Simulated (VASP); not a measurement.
# HfCl6 (Pm-3m) in VASP: a series of runs

Runs on HfCl6. Level: PBE. Tasks: single point, relaxation of cell and atoms.

Program: VASP 6.6.1. These are calculated values, not measurements. Logs are shortened: lines on timing, memory, paths and dates and some standing lists are left out, and cuts for length are marked.

## (1) The cell of the first run

The structure is cubic, space group Pm-3m (No. 221). Conventional cell: a = 5.504 Å, b = 5.504 Å, c = 5.504 Å, α = 90.00°, β = 90.00°, γ = 90.00°. Within 3.6 Å of Hf (site symmetry m-3m) lie 6 Cl at 2.75 Å. Within 3.6 Å of Cl (site symmetry 4/mmm) lie 4 Cl at 2.75 Å. Within 3.6 Å of Cl (site symmetry 4/mmm) lie 2 Hf at 2.75 Å and 4 Cl at 2.75 Å.

The cell was generated, and may not be a known phase.

## (2) Single point, PBE

The input, INCAR:

```
SYSTEM = HfCl6
  PREC = Accurate
  ENCUT = 500
  EDIFF = 1E-6
  ISMEAR = 0
  SIGMA = 0.2
  LREAL = .FALSE.
  LASPH = .TRUE.
  NELM = 120
  ALGO = Normal
  ISIF = 2
  LWAVE = .FALSE.
  LCHARG = .TRUE.
  GGA = PE
  LELF = .TRUE.
  LVHAR = .TRUE.
  NBANDS = 35
  GGA_COMPAT = .FALSE.
```

The input, KPOINTS:

```
regular mesh
0
G
  3 3 3
  0 0 0
```

The input, POSCAR:

```
HfCl6
1.0
    5.5042325125      0.0000000000      0.0000000000
    0.0000000000      5.5042325125      0.0000000000
    0.0000000000      0.0000000000      5.5042325125
Hf Cl
1 6
Direct
    0.0000000000      0.0000000000      0.0000000000
    0.0000000000      0.5000000000      0.5000000000
    0.5000000000      0.0000000000      0.5000000000
    0.5000000000      0.5000000000      0.0000000000
    0.5000000000      0.0000000000      0.0000000000
    0.0000000000      0.5000000000      0.0000000000
    0.0000000000      0.0000000000      0.5000000000
```

Potentials or basis: VASP PAW PBE potentials, release 64 (Hf_pv, Cl).

Command:

```sh
$ cat potpaw_PBE.64/Hf_pv/POTCAR potpaw_PBE.64/Cl/POTCAR > POTCAR
$ mpirun -np 1 vasp_std > vasp.out
```

OUTCAR:

```text
SYSTEM = HfCl6
   PREC = Accurate
   ENCUT = 500
   EDIFF = 1E-6
   ISMEAR = 0
   LREAL = .FALSE.
   LASPH = .TRUE.
   NELM = 120
   ISIF = 2
   GGA = PE

 ion  position               nearest neighbor table
   1  0.000  0.000  0.000-   5 2.75   6 2.75   7 2.75   7 2.75   6 2.75   5 2.75
   2  0.000  0.500  0.500-
   3  0.500  0.000  0.500-
   4  0.500  0.500  0.000-
   5  0.500  0.000  0.000-   1 2.75   1 2.75
   6  0.000  0.500  0.000-   1 2.75   1 2.75
   7  0.000  0.000  0.500-   1 2.75   1 2.75

  LATTYP: Found a simple cubic cell.
 ALAT       =     5.5042325125

  Lattice vectors:

 A1 = (   5.5042325125,   0.0000000000,   0.0000000000)
 A2 = (   0.0000000000,   5.5042325125,   0.0000000000)
 A3 = (   0.0000000000,   0.0000000000,   5.5042325125)

Analysis of symmetry for initial positions (statically):
=====================================================================
 Subroutine PRICEL returns:
 Original cell was already a primitive cell.

 Routine SETGRP: Setting up the symmetry group for a
 simple cubic supercell.

 Subroutine GETGRP returns: Found 48 space group operations
 (whereof 48 operations were pure point group operations)
 out of a pool of 48 trial point group operations.

The static configuration has the point symmetry O_h .

Analysis of symmetry for dynamics (positions and initial velocities):
=====================================================================
 Subroutine PRICEL returns:
 Original cell was already a primitive cell.

 Routine SETGRP: Setting up the symmetry group for a
 simple cubic supercell.

 Subroutine GETGRP returns: Found 48 space group operations
 (whereof 48 operations were pure point group operations)
 out of a pool of 48 trial point group operations.

The dynamic configuration has the point symmetry O_h .

 Subroutine INISYM returns: Found 48 space group operations
 (whereof 48 operations are pure point group operations),
 and found     1 'primitive' translations

----------------------------------------------------------------------------------------

                                     Primitive cell

  volume of cell :     166.7594

  direct lattice vectors                    reciprocal lattice vectors
     5.504232512  0.000000000  0.000000000     0.181678372  0.000000000  0.000000000
     0.000000000  5.504232512  0.000000000     0.000000000  0.181678372  0.000000000
     0.000000000  0.000000000  5.504232512     0.000000000  0.000000000  0.181678372

  length of vectors
     5.504232512  5.504232512  5.504232512     0.181678372  0.181678372  0.181678372

  position of ions in fractional coordinates (direct lattice)
     0.000000000  0.000000000  0.000000000
     0.000000000  0.500000000  0.500000000
     0.500000000  0.000000000  0.500000000
     0.500000000  0.500000000  0.000000000
     0.500000000  0.000000000  0.000000000
     0.000000000  0.500000000  0.000000000
     0.000000000  0.000000000  0.500000000

  ion indices of the primitive-cell ions
   primitive index   ion index
                 1           1
                 2           2
                 3           3
                 4           4
                 5           5
                 6           6
                 7           7

----------------------------------------------------------------------------------------

 KPOINTS: regular mesh

Automatic generation of k-mesh.
 Grid dimensions read from file:
 generate k-points for:    3    3    3

 Generating k-lattice:

  Cartesian coordinates                     Fractional coordinates (reciprocal lattice)
     0.060559457  0.000000000  0.000000000     0.333333333  0.000000000  0.000000000
     0.000000000  0.060559457  0.000000000     0.000000000  0.333333333  0.000000000
     0.000000000  0.000000000  0.060559457     0.000000000  0.000000000  0.333333333

  Length of vectors
     0.060559457  0.060559457  0.060559457

  Shift w.r.t. Gamma in fractional coordinates (k-lattice)
     0.000000000  0.000000000  0.000000000

 Subroutine IBZKPT returns following result:
 ===========================================

 Found      4 irreducible k-points:

 Following reciprocal coordinates:
            Coordinates               Weight
  0.000000  0.000000  0.000000      1.000000
  0.333333  0.000000  0.000000      6.000000
  0.333333  0.333333  0.000000     12.000000
  0.333333  0.333333  0.333333      8.000000
   k-points           NKPTS =      4   k-points in BZ     NKDIM =      4   number of bands    NBANDS=     35
   number of dos      NEDOS =    301   number of ions     NIONS =      7
   total plane-waves  NPLWV =  64000
   dimension x,y,z NGX =    40 NGY =   40 NGZ =   40
   dimension x,y,z NGXF=    80 NGYF=   80 NGZF=   80
   ions per type =               1   6
   NGX,Y,Z   is equivalent  to a cutoff of  12.08, 12.08, 12.08 a.u.
   NGXF,Y,Z  is equivalent  to a cutoff of  24.16, 24.16, 24.16 a.u.
 SYSTEM =  HfCl6
   PREC   = accura    normal or accurate (medium, high low for compatibility)
   ISTART =      0    job   : 0-new  1-cont  2-samecut
   ICHARG =      2    charge: 1-file 2-atom 10-const
   ISPIN  =      1    spin polarized calculation?
   LNONCOLLINEAR =      F non collinear calculations
   LSORBIT =      F    spin-orbit coupling
   LASPH  =      T    aspherical Exc in radial PAW
   ENCUT  =  500.0 eV  36.75 Ry    6.06 a.u.  10.04 10.04 10.04*2*pi/ulx,y,z
   NELM   =    120;   NELMIN=  2; NELMDL= -5     # of ELM steps
   EDIFF  = 0.1E-05   stopping-criterion for ELM
   LREAL  =      F    real-space projection
   EDIFFG = 0.1E-04   stopping-criterion for IOM
   NSW    =      0    number of steps for IOM
   IBRION =     -1    ionic relax: 0-MD 1-quasi-New 2-CG
   NFREE  =      0    steps in history (QN), initial steepest desc. (CG)
   ISIF   =      2    stress and relaxation
   ISYM   =      2    0-nonsym 1-usesym 2-fastsym
   POTIM  = 0.5000    time-step for ionic-motion
   TEBEG  =    0.0;   TEEND  =   0.0 temperature during run
   PSTRESS=    0.0 pullay stress
   NELECT =      52.0000    total number of electrons
   NUPDOWN=      -1.0000    fix difference up-down
   EMIN   =  10.00;   EMAX   =-10.00  energy-range for DOS
   EFERMI =   0.00;   METHOD = LEGACY
   ISMEAR =     0;   SIGMA  =   0.20  broadening in eV -4-tet -1-fermi 0-gaus
   EFERMI_NEDOS =   21; number of points for ismear=-14 and -15
   IALGO  =     38    algorithm
   IMIX   =      4    mixing-type and parameters
     AMIX     =   0.40;   BMIX     =  1.00
     AMIX_MAG =   1.60;   BMIX_MAG =  1.00
  volume/ion in A,a.u.               =      23.82       160.76
  Fermi-wavevector in a.u.,A,eV,Ry     =   1.110144  2.097867 16.768077  1.232419
  Thomas-Fermi vector in A             =   2.246692
   LORBIT       =      0    0 simple, 1 ext, 2 COOP (PROOUT), +10 PAW based schemes
   GGA     = PE    functional components
   LHFCALC =     F    Hartree Fock is set to
   AEXX    =    0.0000 exact exchange contribution
   IVDW    =     0    specifies the selected vdW correction
   LEPSILON=     F    determine dielectric tensor
   LRPA    =     F    only Hartree local field effects (RPA)
 non-spin polarized calculation
 Gauss-broadening in eV      SIGMA  =   0.20
  energy-cutoff  :      500.00
  volume of cell :      166.76
 maximum number of plane-waves:      4254
   NGX = 21   NGY = 21   NGZ = 21

 number of electron      52.0000019 magnetization

 Free energy of the ion-electron system (eV)
  ---------------------------------------------------
  ext. energy  EPLUGINS =         0.00000000
  ---------------------------------------------------
  free energy    TOTEN  =       -20.76708396 eV

  energy without entropy =      -20.57496835  energy(sigma->0) =      -20.67102616

 E-fermi :   2.8207     XC(G=0):  -9.0106

 val. band max:        2.4848798321   @ k =   0.3333   0.0000   0.0000
 cond. band min:       2.8409455268   @ k =   0.3333   0.3333   0.0000
 fundamental gap:      0.3560656947
 Fermi energy:         2.8207192211

 k-point     1 :       0.0000    0.0000    0.0000
  band No.  band energies     occupation
      1     -30.7120      2.00000
      2     -30.7120      2.00000
      3     -30.7120      2.00000
      4     -14.3050      2.00000
      5     -13.6613      2.00000
      6     -13.6613      2.00000
[... 27 lines left out ...]
     34       9.5023      0.00000
     35      10.0173      0.00000

 k-point     2 :       0.3333    0.0000    0.0000
  band No.  band energies     occupation
      1     -30.7139      2.00000
      2     -30.7120      2.00000
      3     -30.7120      2.00000
      4     -14.1212      2.00000
      5     -13.7396      2.00000
      6     -13.5774      2.00000
[... 27 lines left out ...]
     34       9.6042      0.00000
     35       9.6061      0.00000

 k-point     3 :       0.3333    0.3333    0.0000
  band No.  band energies     occupation
      1     -30.7139      2.00000
      2     -30.7139      2.00000
      3     -30.7119      2.00000
      4     -13.9439      2.00000
      5     -13.6844      2.00000
      6     -13.5954      2.00000
[... 27 lines left out ...]
     34       8.9794      0.00000
     35       9.3999      0.00000

 k-point     4 :       0.3333    0.3333    0.3333
  band No.  band energies     occupation
      1     -30.7139      2.00000
      2     -30.7139      2.00000
      3     -30.7139      2.00000
      4     -13.7876      2.00000
      5     -13.5937      2.00000
      6     -13.5937      2.00000
[... 27 lines left out ...]
     34       8.9925      0.00000
     35       9.0161      0.00000

------------------------ aborting loop because EDIFF is reached ----------------------------------------

  FORCE on cell =-STRESS in cart. coord.  units (eV):
  Direction    XX          YY          ZZ          XY          YZ          ZX
  --------------------------------------------------------------------------------------
  -------------------------------------------------------------------------------------
  Total       -0.5016717     -0.5016717     -0.5016717     -0.0000000     -0.0000000      0.0000000
  in kB       -4.8199205     -4.8199205     -4.8199205     -0.0000000     -0.0000000      0.0000000
  external PRESSURE =      -4.8199205 kB  Pullay stress =       0.0000000 kB

 VOLUME and BASIS-vectors are now :
 -----------------------------------------------------------------------------
  energy-cutoff  :      500.00
  volume of cell :      166.76
      direct lattice vectors                 reciprocal lattice vectors
     5.504232512  0.000000000  0.000000000     0.181678372  0.000000000  0.000000000
     0.000000000  5.504232512  0.000000000     0.000000000  0.181678372  0.000000000
     0.000000000  0.000000000  5.504232512     0.000000000  0.000000000  0.181678372

 POSITION                                       TOTAL-FORCE (eV/Angst)
 -----------------------------------------------------------------------------------
      0.00000      0.00000      0.00000         0.000000      0.000000      0.000000
      0.00000      2.75212      2.75212         0.000000      0.000000      0.000000
      2.75212      0.00000      2.75212         0.000000      0.000000      0.000000
      2.75212      2.75212      0.00000         0.000000      0.000000      0.000000
      2.75212      0.00000      0.00000         0.000000      0.000000      0.000000
      0.00000      2.75212      0.00000         0.000000      0.000000      0.000000
      0.00000      0.00000      2.75212         0.000000      0.000000      0.000000
 -----------------------------------------------------------------------------------
    total drift:                                0.000000      0.000000     -0.000000

  FREE ENERGIE OF THE ION-ELECTRON SYSTEM (eV)
  ---------------------------------------------------
  free  energy   TOTEN  =       -20.7670839598 eV

  energy  without entropy=      -20.5749683503  energy(sigma->0) =      -20.67102616
```

Wall time 72 s (1 thread of Intel Xeon 8481C, shared host); peak memory 0.24 GiB.

What came out:

```yaml
Free_energy: -20.7671 eV
Pressure: -0.5 GPa
Band_gap_on_the_k_mesh: zero (bands 26 and 27 overlap by 1.45 eV)
```

Caveat: the k points lie up to 0.38 Å⁻¹ apart, too coarse for converged energies and pressures of a metal; spin-orbit coupling is left out, which moves the levels of the heavy elements.

## (3) Relaxation of cell and atoms, PBE

This run uses another cell than the first one, of 25.92 Å³/atom.

The input, INCAR:

```
ALGO = Normal
EDIFF = 1E-7
EDIFFG = -0.08
ENCUT = 500
GGA = PE
GGA_COMPAT = F
IBRION = 2
ISIF = 3
ISMEAR = 0
LASPH = T
LCHARG = F
LREAL = F
LWAVE = F
NELM = 120
NELMIN = 4
NSW = 36
PREC = Accurate
SIGMA = 0.2
```

The input, KPOINTS:

```
k-points
0
Gamma
  3 3 3
```

The input, POSCAR:

```
HfCl6
1.0
    5.6612633000      0.0000000000      0.0000000000
    0.0000000000      5.6612633000      0.0000000000
    0.0000000000      0.0000000000      5.6612633000
Hf Cl
1 6
Direct
    0.0000000000      0.0000000000      0.0000000000
    0.1987293400      0.5000000000      0.5000000000
    0.5000000000      0.8012706600      0.5000000000
    0.5000000000      0.1987293400      0.5000000000
    0.8012706600      0.5000000000      0.5000000000
    0.5000000000      0.5000000000      0.1987293400
    0.5000000000      0.5000000000      0.8012706600
```

Potentials or basis: VASP PAW PBE potentials, release 64 (Hf_pv, Cl).

Command:

```sh
$ cat potpaw_PBE.64/Hf_pv/POTCAR potpaw_PBE.64/Cl/POTCAR > POTCAR
$ mpirun -np 1 vasp_std > vasp.out
```

It took 7.6 min on 1 thread of Intel Xeon 8481C, shared host; peak memory 0.27 GiB.

The run converged. Its results:

```yaml
Free_energy: -14.7023 eV
Relaxed_volume: 48.21 Å³/atom
Relaxed_cell: a = 6.962 Å, b = 6.962 Å, c = 6.962 Å, α = 90.00°, β = 90.00°, γ = 90.00°
Space_group_after_relaxing_to_0.1_Å: Pm-3m (No. 221)
Energy_gained_by_relaxing: 1106.6 meV/atom
Ionic_steps: 9
Pressure_after_relaxing: 0.0 GPa
Largest_force_after_relaxing: 0.051 eV/Å
Band_gap_on_the_k_mesh: zero (bands 26 and 27 overlap by 0.03 eV)
```

Forces on the atoms (eV/Å):
```
Hf   0.000  0.000  0.000
Cl  -0.051  0.000  0.000
Cl   0.000  0.051  0.000
Cl   0.000 -0.051  0.000
Cl   0.051  0.000  0.000
Cl   0.000  0.000 -0.051
Cl   0.000  0.000  0.051
```

The path:
| step | energy change (eV) | largest force (eV/Å) | pressure (GPa) | volume (Å³) |
| --- | --- | --- | --- | --- |
| 1 | 0.0000 | 5.2640 | 20.39 | 181.44 |
| 2 | -7.4126 | 0.8605 | 2.53 | 282.56 |
| 3 | -7.4288 | 1.0562 | 2.47 | 287.83 |
| 4 | -7.4185 | 1.4729 | 2.44 | 298.56 |
| 5 | -7.6262 | 0.7945 | -0.72 | 337.68 |
| 6 | -7.7210 | 0.1637 | 0.21 | 321.89 |
| 7 | -7.7209 | 0.1403 | 0.25 | 321.42 |
| 8 | -7.7303 | 0.1173 | 0.19 | 325.38 |
| 9 | -7.7463 | 0.0507 | 0.04 | 337.48 |

Final structure:
```cif
data_structure
_symmetry_space_group_name_H-M 'P 1'
_symmetry_Int_Tables_number 1
_cell_length_a 6.9622
_cell_length_b 6.9622
_cell_length_c 6.9622
_cell_angle_alpha 90.000
_cell_angle_beta 90.000
_cell_angle_gamma 90.000
_cell_volume 337.48
loop_
_atom_site_label
_atom_site_type_symbol
_atom_site_fract_x
_atom_site_fract_y
_atom_site_fract_z
_atom_site_occupancy
Hf1 Hf 0.00000 0.00000 0.00000 1
Cl1 Cl 0.15090 0.50000 0.50000 1
Cl2 Cl 0.50000 0.84910 0.50000 1
Cl3 Cl 0.50000 0.15090 0.50000 1
Cl4 Cl 0.84910 0.50000 0.50000 1
Cl5 Cl 0.50000 0.50000 0.15090 1
Cl6 Cl 0.50000 0.50000 0.84910 1
```

Levels at points of the mesh, in eV from the Fermi level:
| k point | band 23 | band 24 | band 25 | band 26 | band 27 | band 28 |
| --- | --- | --- | --- | --- | --- | --- |
| (0.00, 0.00, 0.00) | -1.21 | -1.21 | -1.21 | 0.09 | 0.09 | 0.18 |

Caveat: the k points lie up to 0.30 Å⁻¹ apart in the final cell; the volume moved by over 15 % at a fixed basis, so the end points are rough; the highest band isn't always empty, so the run may have too few bands; spin-orbit coupling is left out, which moves the levels of the heavy elements; the relaxation stopped at a loose force limit of 0.08 eV/Å, so its end isn't a converged minimum.

The gap in the log of VASP goes by the Fermi energy; the results here count the filled bands.

Checking the settings:

There is a warning in the output of one of the VASP runs behind these results (HfCl6, PBE, 3×3×3 mesh):

```
Your highest band is occupied at some k-points! Unless you are
performing a calculation for an insulator or semiconductor, without
unoccupied bands, you have included TOO FEW BANDS!! Please increase
the parameter NBANDS in file INCAR to ensure that the highest band
is unoccupied at all k-points. It is always recommended to include
a few unoccupied bands to accelerate the convergence of
molecular-dynamics runs (even for insulators or semiconductors),
since the presence of unoccupied bands improves wavefunction
prediction and helps to suppress 'band-crossings'.
```

With 31 bands the highest one wasn't always empty. A run without an empty band can't tell whether further states should be occupied, and if they should, its results are off.

The run was repeated with this line in the INCAR, all else as before:

```
NBANDS = 44
```

The warning no longer appears.

|  | first run | second run |
| --- | --- | --- |
| energy per atom, σ → 0 (eV) | -2.0774 | -2.0774 |
| relaxed volume per atom (Å³) | 48.21 | 48.39 |
| relaxed length of the first cell vector (Å) | 6.962 | 6.971 |

Here the values hardly move, which could only be known by checking.

Both runs used VASP 6.6.1, the later one in a build with local bug fixes. The second took 164 s on one core of an Intel Xeon 6975P-C, on a shared host.
